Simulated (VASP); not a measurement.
# MgO (Fm-3m) in VASP: further runs

The runs below take MgO through single point, relaxation of cell and atoms, with LDA.

All numbers are computed with VASP 6.6.1; they aren't measurements. Logs are shortened: lines on timing, memory, paths and dates and some standing lists are left out, and cuts for length are marked.

## 1. The cell of the first run

The structure is cubic, space group Fm-3m (No. 225). Conventional cell: a = 4.159 Å, b = 4.159 Å, c = 4.159 Å, α = 90.00°, β = 90.00°, γ = 90.00°. Within 2.8 Å of Mg (site symmetry m-3m) lie 6 O at 2.08 Å. O (site symmetry m-3m) has 6 Mg at 2.08 Å within 2.8 Å.

## 2. Single point, LDA

File INCAR:

```
SYSTEM = MgO
PREC     = Accurate       ! precision mode
ENCUT    = 600            ! plane-wave cutoff, eV
EDIFF    = 1E-6           ! SCF threshold, eV
ISMEAR   = 0              ! smearing method
SIGMA    = 0.01           ! smearing width, eV
LREAL    = Auto         
LASPH    = .TRUE.         ! aspherical terms in the spheres
NELM     = 120            ! most SCF steps
ALGO     = Normal         ! electronic algorithm
ISIF     = 2              ! what is computed and relaxed
LWAVE    = .FALSE.        ! write WAVECAR
LCHARG   = .FALSE.        ! write CHGCAR
NBANDS   = 150            ! bands
GGA_COMPAT= .FALSE.
```

File KPOINTS:

```
Automatic mesh
0
Gamma
  2 2 2
  0.5 0.5 0.5
```

File POSCAR:

```
MgO
1.0
    4.1591586629     -4.1591586629      4.1591586629
   -4.1591586629     -4.1591586629     -4.1591586629
    4.1591586629      4.1591586629     -4.1591586629
Mg O
16 16
Direct
    0.7500000000      0.2500000000      0.0000000000
    0.0000000000      0.2500000000      0.7500000000
    0.0000000000      0.0000000000      0.0000000000
    0.2500000000      0.2500000000      0.5000000000
    0.2500000000      0.0000000000      0.7500000000
    0.2500000000      0.7500000000      0.0000000000
    0.5000000000      0.2500000000      0.2500000000
    0.5000000000      0.0000000000      0.5000000000
    0.5000000000      0.7500000000      0.7500000000
    0.5000000000      0.5000000000      0.0000000000
    0.7500000000      0.0000000000      0.2500000000
    0.7500000000      0.7500000000      0.5000000000
    0.7500000000      0.5000000000      0.7500000000
    0.0000000000      0.7500000000      0.2500000000
    0.0000000000      0.5000000000      0.5000000000
    0.2500000000      0.5000000000      0.2500000000
    0.5000000000      0.2500000000      0.7500000000
    0.7500000000      0.2500000000      0.5000000000
    0.7500000000      0.0000000000      0.7500000000
    0.0000000000      0.2500000000      0.2500000000
    0.0000000000      0.0000000000      0.5000000000
    0.0000000000      0.7500000000      0.7500000000
    0.2500000000      0.2500000000      0.0000000000
    0.2500000000      0.0000000000      0.2500000000
    0.2500000000      0.7500000000      0.5000000000
    0.2500000000      0.5000000000      0.7500000000
    0.5000000000      0.0000000000      0.0000000000
    0.5000000000      0.7500000000      0.2500000000
    0.5000000000      0.5000000000      0.5000000000
    0.7500000000      0.7500000000      0.0000000000
    0.7500000000      0.5000000000      0.2500000000
    0.0000000000      0.5000000000      0.0000000000
```

Potentials or basis: VASP PAW LDA potentials, release 64 (Mg_sv, O).

On the command line:

```sh
$ cat potpaw_LDA.64/Mg_sv/POTCAR potpaw_LDA.64/O/POTCAR > POTCAR
$ mpirun -np 1 vasp_std > vasp.out
```

OUTCAR:

```text
SYSTEM = MgO
   PREC = Accurate
   ENCUT = 600
   EDIFF = 1E-6
   ISMEAR = 0
   LREAL = Auto
   LASPH = .TRUE.
   NELM = 120
   ISIF = 2

 ion  position               nearest neighbor table
   1  0.750  0.250  0.000-  17 2.08  19 2.08  20 2.08  27 2.08  31 2.08  32 2.08
   2  0.000  0.250  0.750-  18 2.08  19 2.08  21 2.08  23 2.08  26 2.08  32 2.08
   3  0.000  0.000  0.000-  19 2.08  20 2.08  22 2.08  23 2.08  24 2.08  30 2.08
   4  0.250  0.250  0.500-  17 2.08  20 2.08  21 2.08  24 2.08  26 2.08  29 2.08
   5  0.250  0.000  0.750-  17 2.08  21 2.08  22 2.08  23 2.08  25 2.08  27 2.08
   6  0.250  0.750  0.000-  22 2.08  24 2.08  26 2.08  27 2.08  28 2.08  32 2.08
[... 24 lines left out ...]
  31  0.750  0.500  0.250-   1 2.08   7 2.08  10 2.08  12 2.08  14 2.08  15 2.08
  32  0.000  0.500  0.000-   1 2.08   2 2.08   6 2.08  13 2.08  14 2.08  16 2.08

  LATTYP: Found a body centered cubic cell.
 ALAT       =     8.3183173258

  Lattice vectors:

 A1 = (   4.1591586629,  -4.1591586629,   4.1591586629)
 A2 = (  -4.1591586629,  -4.1591586629,  -4.1591586629)
 A3 = (   4.1591586629,   4.1591586629,  -4.1591586629)

Analysis of symmetry for initial positions (statically):
=====================================================================
 Subroutine PRICEL returns following result:

  LATTYP: Found a face centered cubic cell.
 ALAT       =     4.1591586629

  Lattice vectors:

 A1 = (  -2.0795793315,   0.0000000000,  -2.0795793315)
 A2 = (  -2.0795793314,   2.0795793315,  -0.0000000000)
 A3 = (   0.0000000000,   2.0795793315,  -2.0795793315)

  16 primitive cells build up your supercell.

 Routine SETGRP: Setting up the symmetry group for a
 body centered cubic supercell.

 Subroutine GETGRP returns: Found 48 space group operations
 (whereof 48 operations were pure point group operations)
 out of a pool of 48 trial point group operations.

The static configuration has the point symmetry O_h .

Analysis of symmetry for dynamics (positions and initial velocities):
=====================================================================
 Subroutine PRICEL returns following result:

  LATTYP: Found a face centered cubic cell.
 ALAT       =     4.1591586629

  Lattice vectors:

 A1 = (  -2.0795793315,   0.0000000000,  -2.0795793315)
 A2 = (  -2.0795793314,   2.0795793315,  -0.0000000000)
 A3 = (   0.0000000000,   2.0795793315,  -2.0795793315)

  16 primitive cells build up your supercell.

 Routine SETGRP: Setting up the symmetry group for a
 body centered cubic supercell.

[... 95 lines left out ...]
   EFERMI =   0.00;   METHOD = LEGACY
   ISMEAR =     0;   SIGMA  =   0.01  broadening in eV -4-tet -1-fermi 0-gaus
   EFERMI_NEDOS =   21; number of points for ismear=-14 and -15
   IALGO  =     38    algorithm
   IMIX   =      4    mixing-type and parameters
     AMIX     =   0.40;   BMIX     =  1.00
     AMIX_MAG =   1.60;   BMIX_MAG =  1.00
  volume/ion in A,a.u.               =       8.99        60.69
  Fermi-wavevector in a.u.,A,eV,Ry     =   1.574452  2.975282 33.727456  2.478898
  Thomas-Fermi vector in A             =   2.675584
   LORBIT       =      0    0 simple, 1 ext, 2 COOP (PROOUT), +10 PAW based schemes
   GGA     = CA    functional components
   LHFCALC =     F    Hartree Fock is set to
   AEXX    =    0.0000 exact exchange contribution
   IVDW    =     0    specifies the selected vdW correction
   LEPSILON=     F    determine dielectric tensor
   LRPA    =     F    only Hartree local field effects (RPA)
 non-spin polarized calculation
 Gauss-broadening in eV      SIGMA  =   0.01
  energy-cutoff  :      600.00
  volume of cell :      287.79
 maximum number of plane-waves:      9604
 NGX is ok and might be reduce to    60
   NGX = 29   NGY = 29   NGZ = 29

 number of electron     255.9999642 magnetization

 Free energy of the ion-electron system (eV)
  ---------------------------------------------------
  ext. energy  EPLUGINS =         0.00000000
  ---------------------------------------------------
  free energy    TOTEN  =      -211.93290450 eV

  energy without entropy =     -211.93290450  energy(sigma->0) =     -211.93290450

 E-fermi :   2.7699     XC(G=0): -12.1313

 val. band max:        2.6197044094   @ k =  -0.2500   0.2500   0.2500
 cond. band min:       9.1192451778   @ k =  -0.2500   0.2500   0.2500
 fundamental gap:      6.4995407684
 Fermi energy:         2.7698885202

 k-point     1 :       0.2500    0.2500    0.2500
  band No.  band energies     occupation
      1     -68.3405      2.00000
      2     -68.3405      2.00000
      3     -68.3405      2.00000
      4     -68.3405      2.00000
      5     -68.3327      2.00000
      6     -68.3327      2.00000
[... 132 lines left out ...]
    139      12.6300      0.00000
    140      12.6300      0.00000

 k-point     2 :      -0.2500    0.2500    0.2500
  band No.  band energies     occupation
      1     -68.3440      2.00000
      2     -68.3374      2.00000
      3     -68.3374      2.00000
      4     -68.3374      2.00000
      5     -68.3374      2.00000
      6     -68.3346      2.00000
[... 132 lines left out ...]
    139      12.7589      0.00000
    140      12.7589      0.00000
 [bands above 140 left out]

------------------------ aborting loop because EDIFF is reached ----------------------------------------

  FORCE on cell =-STRESS in cart. coord.  units (eV):
  Direction    XX          YY          ZZ          XY          YZ          ZX
  --------------------------------------------------------------------------------------
  -------------------------------------------------------------------------------------
  Total        0.8513179      0.8513179      0.8513179      0.0000000      0.0000000     -0.0000000
  in kB        4.7394277      4.7394277      4.7394277      0.0000000      0.0000000     -0.0000000
  external PRESSURE =       4.7394277 kB  Pullay stress =       0.0000000 kB

 VOLUME and BASIS-vectors are now :
 -----------------------------------------------------------------------------
  energy-cutoff  :      600.00
  volume of cell :      287.79
      direct lattice vectors                 reciprocal lattice vectors
     4.159158663 -4.159158663  4.159158663     0.120216621 -0.120216621  0.000000000
    -4.159158663 -4.159158663 -4.159158663     0.000000000 -0.120216621 -0.120216621
     4.159158663  4.159158663 -4.159158663     0.120216621  0.000000000 -0.120216621

 POSITION                                       TOTAL-FORCE (eV/Angst)
 -----------------------------------------------------------------------------------
      2.07958     -4.15916      2.07958        -0.000000      0.000000      0.000000
      2.07958      2.07958     -4.15916        -0.000000      0.000000     -0.000000
      0.00000      0.00000      0.00000         0.000000     -0.000000     -0.000000
      2.07958      0.00000     -2.07958        -0.000000     -0.000000     -0.000000
      4.15916      2.07958     -2.07958         0.000000     -0.000000      0.000000
     -2.07958     -4.15916     -2.07958        -0.000000     -0.000000     -0.000000
[... 24 lines left out ...]
      2.07958     -4.15916     -0.00000         0.000000     -0.000000      0.000000
     -2.07958     -2.07958     -2.07958         0.000000      0.000000     -0.000000
 -----------------------------------------------------------------------------------
    total drift:                               -0.000000     -0.000000      0.000000

  FREE ENERGIE OF THE ION-ELECTRON SYSTEM (eV)
  ---------------------------------------------------
  free  energy   TOTEN  =      -211.9329044954 eV

  energy  without entropy=     -211.9329044954  energy(sigma->0) =     -211.93290450
```

OSZICAR:

```text
N       E                     dE             d eps       ncg     rms          rms(c)
DAV:   1     0.389397932230E+04    0.38940E+04   -0.17757E+05   616   0.230E+03
DAV:   2     0.166361388618E+03   -0.37276E+04   -0.35883E+04   640   0.724E+02
DAV:   3    -0.177778262113E+03   -0.34414E+03   -0.34243E+03   720   0.203E+02
DAV:   4    -0.230939470473E+03   -0.53161E+02   -0.52775E+02   928   0.586E+01
DAV:   5    -0.237785230709E+03   -0.68458E+01   -0.68430E+01   720   0.154E+01    0.340E+01
DAV:   6    -0.212311768843E+03    0.25473E+02   -0.10849E+02   674   0.258E+01    0.123E+01
DAV:   7    -0.212321343054E+03   -0.95742E-02   -0.88765E+00   760   0.598E+00    0.602E+00
DAV:   8    -0.211989945300E+03    0.33140E+00   -0.77067E-01   674   0.290E+00    0.164E+00
DAV:   9    -0.211931132864E+03    0.58812E-01   -0.12647E-01   696   0.941E-01    0.214E-01
DAV:  10    -0.211932885752E+03   -0.17529E-02   -0.17074E-02   784   0.305E-01    0.152E-01
DAV:  11    -0.211932967835E+03   -0.82083E-04   -0.32343E-04   776   0.642E-02    0.105E-01
DAV:  12    -0.211932906155E+03    0.61681E-04   -0.20130E-04   704   0.649E-02    0.292E-02
DAV:  13    -0.211932904577E+03    0.15776E-05   -0.23730E-05   640   0.140E-02    0.692E-03
DAV:  14    -0.211932904495E+03    0.81687E-07   -0.22178E-06   496   0.484E-03
   1 F= -.21193290E+03 E0= -.21193290E+03  d E =-.935821-100
```

Run time: 2.3 min. Hardware: 1 thread of AMD EPYC 9R45 (Zen 5), shared host; peak memory 0.35 GiB.

What came out:

```
Free energy            : -211.9329 eV
Pressure               : 0.5 GPa
Band gap on the k mesh : 6.50 eV
```

Caveat: the cutoff is under 1.25 times the usual one of these potentials, so pressure, stress and relaxed cells hold a basis-set (Pulay) error; a shifted mesh leaves out Γ, where band edges can lie.

(Continued in part 2 of 2.)

Follow-up:

A setting needs another look in one of the VASP runs behind these results (MgO, LDA, 2×2×2 mesh, Mg_sv). ENCUT = 600 eV leaves little margin over the default cutoff (ENMAX) of the Mg_sv potential. An incomplete basis shows most in the stress, where it acts as a false pressure (Pulay stress), and so also in a relaxed cell. The usual choice for stresses is about 1.3 times the largest ENMAX.

The run was repeated with this line in the INCAR, and nothing else changed:

```
ENCUT = 650
```

|  | first run | second run |
| --- | --- | --- |
| pressure (GPa) | 0.47 | 0.03 |
| gap on the k mesh (eV) | 6.50 | 6.50 |

With the change the pressure falls by 0.44 GPa. As far as this setting goes, the second run's values are the better ones. The other settings and the input cell are as before, and weren't tested.

Both runs used VASP 6.6.1, the later one in a build with local bug fixes that don't change this comparison. The second took 138 s on one core of an Intel Xeon 6975P-C, on a shared host.
